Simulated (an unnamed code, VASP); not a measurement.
# SnSe2 in two plane-wave programs, part 2 of 3

Wanted: the spread between two codes on one cell, functional and k mesh. The cell is taken from a series of runs on this material, whose earlier steps may have relaxed, scaled, displaced or heated it; both programs get it as it stands.

VASP 6.6.1 and the unnamed code.

So far: Starting point; the unnamed code: zone-centre phonons, PBE, pair 1.

**3. VASP: zone-centre phonons, PBE, pair 1**

Level of this step: PBE; plane waves and PAW (Sn_d, Se) (VASP).

The same cell, functional, mesh and smearing now go to VASP, with its own data sets.

Lines of VASP's logs that name or quote its potential files are left out.

Contents of INCAR:

```
SYSTEM = SnSe2
PREC = Accurate
ENCUT = 500
EDIFF = 1E-08
NELM = 120
ISMEAR = 0
SIGMA = 0.1
LREAL = .FALSE.
ALGO = Normal
GGA = PE
NBANDS = 19
LORBIT = 11
LWAVE = .FALSE.
LCHARG = .FALSE.
ISIF = 2
LDIPOL = .TRUE.
IDIPOL = 3
DIPOL = 0.5 0.5 0.328
LVHAR = .TRUE.
IBRION = 8
LASPH = .TRUE.
GGA_COMPAT = .FALSE.
NELMDL = -8
KPAR = 2
```

Contents of POSCAR:

```
SnSe2
1.0
    3.7941948910      0.0000000000      0.0000000000
   -1.8970974455      3.3187278542      0.0000000000
    0.0000000000      0.0000000000     30.4600000000
Sn Se
1 2
Direct
    0.3336109447      0.6672218895      0.3282994091
    0.6665278609      0.3330557219      0.3848818826
    0.6665278609      0.3330557219      0.2717169356
```

Contents of KPOINTS:

```
Automatic mesh
0
Gamma
12 12 1
0 0 0
```

PAW data sets: Sn_d and Se (PBE family, release 64).

Started as:

```
mpirun -np 2 vasp_std
```

Numbers of over 12 decimals in the logs are rounded to 6 here.

The log of the run:

```text
[banner, memory and clock lines left out]
running    2 mpi-ranks, on    1 nodes
 distrk:  each k-point on    1 cores,    2 groups
 distr:  one band on    1 cores,    1 groups

 POSCAR found type information on POSCAR SnSe
 POSCAR found :  2 types and       3 ions
 LDA part: xc-table for (Slater+PW92), standard interpolation
 POSCAR, INCAR and KPOINTS ok, starting setup
 FFT: planning ... GRIDC
 FFT: planning ... GRID_SOFT
 FFT: planning ... GRID
 WAVECAR not read
 entering main loop
       N       E                     dE             d eps       ncg     rms          rms(c)
DAV:   1     0.174566046624E+03    0.17457E+03   -0.10214E+04  1970   0.989E+02
DAV:   2     0.953327619155E+01   -0.16503E+03   -0.16140E+03  2253   0.214E+02
DAV:   3    -0.108821813085E+02   -0.20415E+02   -0.20280E+02  2051   0.863E+01
DAV:   4    -0.114352122221E+02   -0.55303E+00   -0.55210E+00  2163   0.175E+01
DAV:   5    -0.114472464221E+02   -0.12034E-01   -0.12033E-01  2381   0.273E+00
DAV:   6    -0.114474735340E+02   -0.22711E-03   -0.22711E-03  2149   0.305E-01
DAV:   7    -0.114474857577E+02   -0.12224E-04   -0.12224E-04  2482   0.563E-02
DAV:   8    -0.114474858608E+02   -0.10309E-06   -0.10350E-06  2209   0.548E-03    0.450E+00
DAV:   9    -0.110970120713E+02    0.35047E+00   -0.84391E-01  2319   0.846E+00    0.289E+00
DAV:  10    -0.110766220071E+02    0.20390E-01   -0.23425E-01  1870   0.278E+00    0.630E-01
DAV:  11    -0.110742518794E+02    0.23701E-02   -0.23222E-02  2003   0.138E+00    0.302E-01
DAV:  12    -0.110746586724E+02   -0.40679E-03   -0.23925E-03  1723   0.334E-01    0.774E-02
DAV:  13    -0.110746910320E+02   -0.32360E-04   -0.15518E-04  2344   0.972E-02    0.384E-02
DAV:  14    -0.110747495779E+02   -0.58546E-04   -0.71988E-05  1655   0.482E-02    0.105E-02
[...]
DAV:  21    -0.110748045289E+02   -0.69567E-06   -0.83341E-09  1847   0.655E-04    0.314E-04
DAV:  22    -0.110748054181E+02   -0.88926E-06   -0.83222E-09  1670   0.512E-04    0.317E-04
DAV:  23    -0.110748059879E+02   -0.56980E-06   -0.50288E-09  1702   0.403E-04    0.210E-04
DAV:  24    -0.110748062172E+02   -0.22929E-06   -0.18415E-09  1710   0.170E-04    0.131E-04
DAV:  25    -0.110748063435E+02   -0.12631E-06    0.12208E-09  1573   0.864E-05    0.368E-05
DAV:  26    -0.110748064077E+02   -0.64215E-07    0.14546E-09  1622   0.590E-05    0.338E-05
DAV:  27    -0.110748064440E+02   -0.36250E-07    0.15026E-09  1477   0.457E-05    0.315E-05
DAV:  28    -0.110748064514E+02   -0.74142E-08    0.17982E-09  1442   0.256E-05
   1 F= -.11074806E+02 E0= -.11073206E+02  d E =-.320068E-02
 Linear response reoptimize wavefunctions to high precision
DAV:   1    -0.110748064535E+02   -0.20800E-08    0.18311E-09  1582   0.157E-05
DAV:   2    -0.110748064535E+02   -0.18190E-10    0.18388E-09  1129   0.717E-06
DAV:   3    -0.110748064535E+02    0.23647E-10    0.18413E-09  1033   0.424E-06
 Linear response DOF=           6
 Linear response progress:
  Degree of freedom:   1/  6
       N       E                     dE             d eps       ncg     rms          rms(c)
RMM:   1    -0.208063743194E+00   -0.20806E+00    0.74846E-01  3308   0.135E+01
RMM:   2    -0.213187348476E+00   -0.51236E-02   -0.14761E-02  4968   0.927E-01    0.705E-02
RMM:   3    -0.213057022812E+00    0.13033E-03   -0.13899E-03  5289   0.248E-01    0.366E-02
RMM:   4    -0.212782312022E+00    0.27471E-03   -0.12595E-04  5522   0.848E-02    0.192E-02
RMM:   5    -0.212625923360E+00    0.15639E-03   -0.23452E-05  5321   0.345E-02    0.457E-03
RMM:   6    -0.212615432804E+00    0.10491E-04   -0.31232E-06  5871   0.138E-02    0.219E-03
RMM:   7    -0.212623884846E+00   -0.84520E-05   -0.39221E-07  5848   0.565E-03    0.336E-04
RMM:   8    -0.212623567222E+00    0.31762E-06    0.12211E-07  6101   0.231E-03    0.186E-04
RMM:   9    -0.212624937670E+00   -0.13704E-05    0.39291E-07  5861   0.103E-03    0.199E-05
RMM:  10    -0.212625157646E+00   -0.21998E-06    0.18128E-07  6218   0.449E-04    0.132E-05
RMM:  11    -0.212625201145E+00   -0.43499E-07    0.16260E-07  6189   0.210E-04    0.852E-06
RMM:  12    -0.212625217934E+00   -0.16789E-07    0.90175E-08  6200   0.103E-04    0.242E-06
RMM:  13    -0.212625215955E+00    0.19787E-08    0.60934E-08  6169   0.515E-05    0.169E-06
 first order change of Fermi-energy   0.42964E-04
 force on displaced ion       1 direction 1 :  -4.191  -0.001   0.000
 Linear response progress:
  Degree of freedom:   2/  6
       N       E                     dE             d eps       ncg     rms          rms(c)
RMM:   1    -0.208171302710E+00   -0.20817E+00    0.74259E-01  1919   0.134E+01
RMM:   2    -0.213336769289E+00   -0.51655E-02   -0.14641E-02  2893   0.924E-01    0.709E-02
RMM:   3    -0.213211567786E+00    0.12520E-03   -0.13758E-03  3108   0.244E-01    0.364E-02
RMM:   4    -0.212935926896E+00    0.27564E-03   -0.12119E-04  3179   0.804E-02    0.194E-02
RMM:   5    -0.212774570891E+00    0.16136E-03   -0.22682E-05  3105   0.338E-02    0.460E-03
RMM:   6    -0.212764898719E+00    0.96722E-05   -0.29188E-06  3491   0.131E-02    0.222E-03
RMM:   7    -0.212774226665E+00   -0.93279E-05   -0.55276E-07  3361   0.534E-03    0.474E-04
RMM:   8    -0.212773040437E+00    0.11862E-05   -0.88532E-08  3467   0.222E-03    0.235E-04
RMM:   9    -0.212774495370E+00   -0.14549E-05   -0.51845E-08  3393   0.102E-03    0.306E-05
[...]
RMM:  12    -0.229956030126E+00   -0.24313E-05   -0.14151E-06  3388   0.173E-03    0.451E-04
RMM:  13    -0.229959117967E+00   -0.30878E-05   -0.10780E-06  3208   0.166E-03    0.160E-04
RMM:  14    -0.229958363542E+00    0.75443E-06   -0.16226E-07  3427   0.493E-04    0.111E-04
RMM:  15    -0.229956712618E+00    0.16509E-05   -0.32304E-07  3312   0.666E-04    0.853E-05
RMM:  16    -0.229955127256E+00    0.15854E-05   -0.18319E-07  3429   0.216E-04    0.239E-05
RMM:  17    -0.229954427915E+00    0.69934E-06   -0.81981E-08  3338   0.129E-04    0.247E-05
RMM:  18    -0.229954084197E+00    0.34372E-06    0.80486E-09  3279   0.641E-05    0.870E-06
RMM:  19    -0.229954048477E+00    0.35720E-07   -0.21387E-08  3451   0.238E-05    0.348E-06
RMM:  20    -0.229954036119E+00    0.12358E-07   -0.28231E-09  3092   0.175E-05    0.126E-06
RMM:  21    -0.229954044951E+00   -0.88329E-08   -0.29324E-09  3192   0.867E-06    0.137E-06
 first order change of Fermi-energy   0.38478E+00
 force on displaced ion       1 direction 3 :   0.000   0.009  -7.497
 Linear response progress:
  Degree of freedom:   4/  6
       N       E                     dE             d eps       ncg     rms          rms(c)
RMM:   1    -0.782699850488E-01   -0.78270E-01    0.59232E-02  6446   0.134E+00
RMM:   2    -0.781528434679E-01    0.11714E-03   -0.23891E-03  4756   0.271E-01    0.952E-02
RMM:   3    -0.783928463806E-01   -0.24000E-03   -0.18822E-04  5304   0.809E-02    0.497E-02
RMM:   4    -0.787621581533E-01   -0.36931E-03   -0.73535E-05  5405   0.490E-02    0.757E-03
RMM:   5    -0.787865082873E-01   -0.24350E-04   -0.62624E-06  5728   0.162E-02    0.317E-03
RMM:   6    -0.787847844111E-01    0.17239E-05   -0.47116E-07  5831   0.378E-03    0.146E-03
RMM:   7    -0.787910995862E-01   -0.63152E-05   -0.11983E-07  5636   0.139E-03    0.368E-04
RMM:   8    -0.787932610130E-01   -0.21614E-05   -0.48682E-08  5924   0.487E-04    0.121E-04
RMM:   9    -0.787935124491E-01   -0.25144E-06    0.23358E-07  6020   0.163E-04    0.514E-05
RMM:  10    -0.787932913023E-01    0.22115E-06    0.10903E-07  5670   0.887E-05    0.138E-05
RMM:  11    -0.787933867377E-01   -0.95435E-07    0.14887E-08  6449   0.309E-05    0.624E-06
RMM:  12    -0.787934255941E-01   -0.38856E-07    0.19460E-08  5600   0.134E-05    0.187E-06
RMM:  13    -0.787934215338E-01    0.40603E-08    0.12523E-08  5753   0.468E-06    0.787E-07
 first order change of Fermi-energy   0.19650E-04
 force on displaced ion       2 direction 1 :   0.042  -0.003   0.001
 Linear response progress:
  Degree of freedom:   5/  6
       N       E                     dE             d eps       ncg     rms          rms(c)
RMM:   1    -0.784147544890E-01   -0.78415E-01    0.60088E-02  3708   0.134E+00
RMM:   2    -0.783435626677E-01    0.71192E-04   -0.24841E-03  2778   0.274E-01    0.959E-02
RMM:   3    -0.785861453833E-01   -0.24258E-03   -0.19779E-04  3096   0.811E-02    0.499E-02
RMM:   4    -0.789555634336E-01   -0.36942E-03   -0.75442E-05  3141   0.492E-02    0.783E-03
RMM:   5    -0.789753710110E-01   -0.19808E-04   -0.64728E-06  3358   0.161E-02    0.432E-03
RMM:   6    -0.789786525080E-01   -0.32815E-05   -0.76601E-07  3215   0.518E-03    0.162E-03
RMM:   7    -0.789803465443E-01   -0.16940E-05   -0.56621E-08  3416   0.156E-03    0.819E-04
RMM:   8    -0.789867965864E-01   -0.64500E-05   -0.24604E-08  3203   0.862E-04    0.183E-04
RMM:   9    -0.789873961598E-01   -0.59957E-06    0.59138E-08  3397   0.277E-04    0.456E-05
RMM:  10    -0.789870924393E-01    0.30372E-06    0.60438E-08  3386   0.107E-04    0.994E-06
RMM:  11    -0.789872003792E-01   -0.10794E-06   -0.15029E-07  3708   0.362E-05    0.765E-06
RMM:  12    -0.789872300309E-01   -0.29652E-07    0.93079E-08  3430   0.158E-05    0.200E-06
RMM:  13    -0.789872416933E-01   -0.11662E-07    0.52981E-09  3550   0.618E-06    0.104E-06
RMM:  14    -0.789872448540E-01   -0.31607E-08   -0.16151E-09  3045   0.587E-06    0.667E-07
 first order change of Fermi-energy  -0.24148E-01
 force on displaced ion       2 direction 2 :   0.000   0.110   0.025
 Linear response progress:
  Degree of freedom:   6/  6
       N       E                     dE             d eps       ncg     rms          rms(c)
RMM:   1    -0.131497376070E+00   -0.13150E+00    0.10720E-02  3895   0.169E+00
RMM:   2    -0.110305995634E+00    0.21191E-01   -0.11945E-02  3267   0.547E-01    0.194E-01
RMM:   3    -0.108347592544E+00    0.19584E-02   -0.70486E-03  3047   0.289E-01    0.155E-01
[... 8 lines left out ...]
RMM:  12    -0.107381698149E+00   -0.29758E-05   -0.65982E-07  3072   0.108E-03    0.970E-05
RMM:  13    -0.107380526292E+00    0.11719E-05   -0.14191E-06  3411   0.345E-04    0.626E-05
RMM:  14    -0.107379370131E+00    0.11562E-05   -0.39775E-07  3262   0.367E-04    0.274E-05
RMM:  15    -0.107378620219E+00    0.74991E-06    0.60513E-07  3274   0.141E-04    0.182E-05
RMM:  16    -0.107377763712E+00    0.85651E-06    0.16491E-08  3180   0.942E-05    0.975E-06
RMM:  17    -0.107377420717E+00    0.34300E-06   -0.45039E-09  3290   0.478E-05    0.420E-06
RMM:  18    -0.107377288051E+00    0.13267E-06   -0.68374E-08  3275   0.264E-05    0.256E-06
RMM:  19    -0.107377304028E+00   -0.15977E-07    0.14025E-08  3189   0.150E-05    0.172E-06
RMM:  20    -0.107377364962E+00   -0.60934E-07    0.46480E-09  3288   0.914E-06    0.980E-07
RMM:  21    -0.107377431973E+00   -0.67012E-07   -0.85370E-09  3265   0.644E-06    0.686E-07
RMM:  22    -0.107377494679E+00   -0.62706E-07   -0.39872E-10  3004   0.455E-06    0.360E-07
RMM:  23    -0.107377518936E+00   -0.24257E-07   -0.12058E-09  2520   0.275E-06    0.161E-07
RMM:  24    -0.107377524949E+00   -0.60136E-08    0.25962E-09  1804   0.181E-06    0.963E-08
 first order change of Fermi-energy   0.43042E+00
 force on displaced ion       2 direction 3 :  -0.000   0.015 -10.233
 Linear response finished
```

From OUTCAR (step 3):

```text
ion  position               nearest neighbor table
   1  0.334  0.667  0.328-   2 2.79   3 2.79   2 2.79   3 2.79   2 2.80   3 2.80
   2  0.667  0.333  0.385-   1 2.79   1 2.79   1 2.80
   3  0.667  0.333  0.272-   1 2.79   1 2.79   1 2.80

  LATTYP: Found a base centered orthorhombic cell.
 ALAT       =     3.7941948910
 B/A-ratio  =     1.7493713157
 C/A-ratio  =     8.0280536122

 Subroutine GETGRP returns: Found  4 space group operations
 (whereof  2 operations were pure point group operations)

The static configuration has the point symmetry C_1h.
 The point group associated with its full space group is C_2v.

 Found     43 irreducible k-points:

   k-points           NKPTS =     43   k-points in BZ     NKDIM =     43   number of bands    NBANDS=     19

   dimension x,y,z NGX =    28 NGY =   28 NGZ =  224
   dimension x,y,z NGXF=    56 NGYF=   56 NGZF=  448

   ENCUT  =  500.0 eV  36.75 Ry    6.06 a.u.   6.92  6.97 55.54*2*pi/ulx,y,z

   NELECT =      26.0000    total number of electrons

 k-points in reciprocal lattice and weights: Automatic mesh
   0.00000000  0.00000000  0.00000000       0.007
   0.08333333  0.00000000  0.00000000       0.028
   0.16666667  0.00000000  0.00000000       0.028
   0.25000000  0.00000000  0.00000000       0.028
   0.33333333  0.00000000  0.00000000       0.028
   0.41666667  0.00000000  0.00000000       0.028
   0.50000000  0.00000000  0.00000000       0.014
   0.00000000  0.08333333  0.00000000       0.014
   0.08333333  0.08333333  0.00000000       0.028
[...]
0.16666667  0.41666667  0.00000000       0.014
   0.00000000  0.50000000  0.00000000       0.007

 dipolmoment           0.000000      0.000000      0.000000 electrons x Angstroem

 average (electrostatic) potential at core
       1-110.9662       2 -61.4303       3 -61.4303

  Total       -0.1361658     -0.5144652      0.0386145      0.0000000      0.0000000      0.0000000
  in kB       -0.5687971     -2.1490447      0.1613022      0.0000000      0.0000000      0.0000000
  external PRESSURE =      -0.8521798 kB  Pullay stress =       0.0000000 kB

  energy-cutoff  :      500.00
  volume of cell :      383.55
      direct lattice vectors                 reciprocal lattice vectors
     3.794194891  0.000000000  0.000000000     0.263560526  0.150660139  0.000000000
    -1.897097446  3.318727854  0.000000000     0.000000000  0.301320278  0.000000000
     0.000000000  0.000000000 30.460000000     0.000000000  0.000000000  0.032829941

 POSITION                                       TOTAL-FORCE (eV/Angst)
 -----------------------------------------------------------------------------------
     -0.00000      2.21433     10.00000         0.000000      0.000330      0.000000
      1.89710      1.10532     11.72350        -0.000000     -0.000165      0.014850
      1.89710      1.10532      8.27650        -0.000000     -0.000165     -0.014850
 -----------------------------------------------------------------------------------
    total drift:                                0.000000     -0.000543      0.000087

 Eigenvectors and eigenvalues of the dynamical matrix
 ----------------------------------------------------

   1 f  =    6.686844 THz    42.014679 2PiTHz  223.049100 cm-1    27.654551 meV
             X         Y         Z           dx          dy          dz
     -0.000000  2.214328 10.000000    -0.000000   -0.000000   -0.609390
      1.897097  1.105321 11.723502     0.000000   -0.000646    0.560644
      1.897097  1.105321  8.276498     0.000000    0.000646    0.560644

   2 f  =    5.994384 THz    37.663823 2PiTHz  199.951113 cm-1    24.790767 meV
             X         Y         Z           dx          dy          dz
     -0.000000  2.214328 10.000000    -0.000000    0.005441    0.000000
      1.897097  1.105321 11.723502     0.000000   -0.003573    0.707087
      1.897097  1.105321  8.276498     0.000000   -0.003573   -0.707087

   3 f  =    3.888166 THz    24.430069 2PiTHz  129.695266 cm-1    16.080156 meV
             X         Y         Z           dx          dy          dz
     -0.000000  2.214328 10.000000     0.755450   -0.000000   -0.000000
      1.897097  1.105321 11.723502    -0.463301    0.000000   -0.000000
      1.897097  1.105321  8.276498    -0.463301    0.000000   -0.000000

   4 f  =    3.816355 THz    23.978863 2PiTHz  127.299888 cm-1    15.783167 meV
             X         Y         Z           dx          dy          dz
     -0.000000  2.214328 10.000000     0.000000    0.753035    0.000000
      1.897097  1.105321 11.723502    -0.000000   -0.465233   -0.005248
      1.897097  1.105321  8.276498    -0.000000   -0.465233    0.005248

   5 f/i=    0.000651 THz     0.004093 2PiTHz    0.021728 cm-1     0.002694 meV
             X         Y         Z           dx          dy          dz
     -0.000000  2.214328 10.000000     0.655206   -0.000000    0.000000
      1.897097  1.105321 11.723502     0.534184   -0.000000   -0.000000
      1.897097  1.105321  8.276498     0.534184   -0.000000    0.000000

   6 f/i=    0.014637 THz     0.091966 2PiTHz    0.488235 cm-1     0.060533 meV
             X         Y         Z           dx          dy          dz
     -0.000000  2.214328 10.000000     0.000000    0.657958   -0.000000
      1.897097  1.105321 11.723502     0.000000    0.532490    0.000160
      1.897097  1.105321  8.276498     0.000000    0.532490   -0.000160

   7 f/i=    1.363873 THz     8.569469 2PiTHz   45.493918 cm-1     5.640524 meV
             X         Y         Z           dx          dy          dz
     -0.000000  2.214328 10.000000     0.000000   -0.000000   -0.792846
      1.897097  1.105321 11.723502     0.000000   -0.005112   -0.430896
      1.897097  1.105321  8.276498     0.000000    0.005112   -0.430896

   8 f/i=    2.597918 THz    16.323203 2PiTHz   86.657232 cm-1    10.744123 meV
             X         Y         Z           dx          dy          dz
     -0.000000  2.214328 10.000000     0.000000    0.000000   -0.000000
      1.897097  1.105321 11.723502    -0.707107    0.000000   -0.000000
      1.897097  1.105321  8.276498     0.707107   -0.000000   -0.000000

   9 f/i=    2.643645 THz    16.610509 2PiTHz   88.182491 cm-1    10.933231 meV
             X         Y         Z           dx          dy          dz
     -0.000000  2.214328 10.000000     0.000000    0.000000    0.006289
      1.897097  1.105321 11.723502    -0.000000   -0.707088    0.002603
      1.897097  1.105321  8.276498     0.000000    0.707088    0.002603

 ELASTIC MODULI CONTR FROM IONIC RELAXATION (kBar)
 Direction    XX          YY          ZZ          XY          YZ          ZX
 --------------------------------------------------------------------------------
 XX         -30.1801    -25.9464   -108.4219      0.0000     -0.0000      0.0000
 YY         -25.9464    -25.7070   -101.0442      0.0000     -0.0000      0.0000
 ZZ        -108.4219   -101.0442   -407.5435      0.0000     -0.0000      0.0000
 XY           0.0000      0.0000      0.0000     -0.2462     -0.0000     -0.0000
 YZ          -0.0000      0.0000     -0.0000     -0.0000     -0.0003     -0.0000
 ZX           0.0000      0.0000      0.0000     -0.0000     -0.0000      0.0000
 --------------------------------------------------------------------------------

 vacuum level on the upper side and lower side of the slab         2.070         2.070
```

Energies printed during the response cycles are not total energies of the cell.

**4. Comparison**

Known differences besides the potentials themselves: the unnamed code cuts the interaction across the vacuum, VASP repeats the sheet with a dipole correction (LDIPOL); the data sets hold 46 valence electrons in the unnamed code (on its PAW soft_1 files) and 26 in VASP; the cutoff is 420 eV in the unnamed code and 500 eV in VASP. Total energies have different zeros and are not compared.

Compared:

```tsv
quantity	unnamed code	VASP	difference
frequency 3 of the sorted lists (cm⁻¹)	0.0	-45.5	+45.5
```

That frequency is where the two lists differ most. Here are all the zone-centre modes by rising frequency (cm⁻¹; imaginary ones negative). Three are rigid translations and should lie at zero:

```tsv
program	modes
unnamed code	-88.1, -86.4, 0.0, 0.0, 0.0, 127.5, 129.4, 199.5, 227.7
VASP	-88.2, -86.7, -45.5, -0.5, 0.0, 127.3, 129.7, 200.0, 223.0
```

Not compared: the zone-centre modes one by one (VASP has an acoustic mode far from zero). Where the cell holds vacuum, a pressure given here is an average over it and none of the material.

**Rerun: the dipole correction in a response run**

The input of VASP's phonon run in step 3 combines linear response (IBRION = 8) with the dipole correction (LDIPOL). VASP doesn't warn of that, but in this version the combination can spoil the modes that move atoms along the normal. The modes show it: a free slab can be moved in any direction at no cost, so three of them must be zero, yet only two lie within 10 cm⁻¹ of zero.

The rerun leaves the dipole correction out. Changes to INCAR:

```diff
-LDIPOL = .TRUE.
-IDIPOL = 3
-DIPOL = 0.5 0.5 0.328
-LVHAR = .TRUE.
-KPAR = 2
+KPAR = 16
```

KPAR shares the k points among the ranks. The runs side by side:

| run | LDIPOL |
| --- | --- |
| first run | on |
| rerun | off |
| finite displacements | on |

The modes in cm⁻¹, with imaginary ones negative and each column sorted, so that a row need not be the same vibration throughout:

| no. | first run | rerun | finite displacements | unnamed code, unchanged |
| --- | --- | --- | --- | --- |
| 1 | -88.2 | -88.2 | -88.4 | -88.1 |
| 2 | -86.7 | -86.7 | -86.7 | -86.4 |
| 3 | -45.5 | -0.5 | -0.2 | 0.0 |
| 4 | -0.5 | 0.0 | -0.1 | 0.0 |
| 5 | 0.0 | 0.0 | 0.0 | 0.0 |
| 6 | 127.3 | 127.3 | 127.5 | 127.5 |
| 7 | 129.7 | 129.7 | 129.6 | 129.4 |
| 8 | 200.0 | 199.8 | 199.8 | 199.5 |
| 9 | 223.0 | 228.0 | 228.3 | 227.7 |

Finite displacements (IBRION = 6) are an independent check, and do work with the dipole correction. Row by row, the rerun and that check differ by at most 0.4 cm⁻¹. The first run was on 2 MPI ranks of AMD EPYC 7R43 (Zen 3), shared host. The new runs used another build of VASP 6.6.1, on 16 MPI ranks of AMD EPYC (Zen 3) in a virtual machine, shared host.

Row by row, the first run and the rerun differ most at no. 3 (-45.5 against -0.5 cm⁻¹). Row by row, the rerun and the unnamed code differ by at most 0.5 cm⁻¹. The new values replace the first ones. The other numbers above are still those of the first settings.

(Part 2 of 3 ends here.)

[Lines on the potential files, build, host, timing and source positions are cut from VASP's logs without a mark.]

[Logs are printed without paths, hosts, clocks, repeated set-up lines and the standing remarks that a program may print on its own settings, such as how far it seeks lower states.]

[Hosts, paths, dates, database ids (printed as entryN), source tags and the programs' standing remarks are cut or masked in the printed files.]

[VASP runs that did not converge can be left out without a line of their own.]
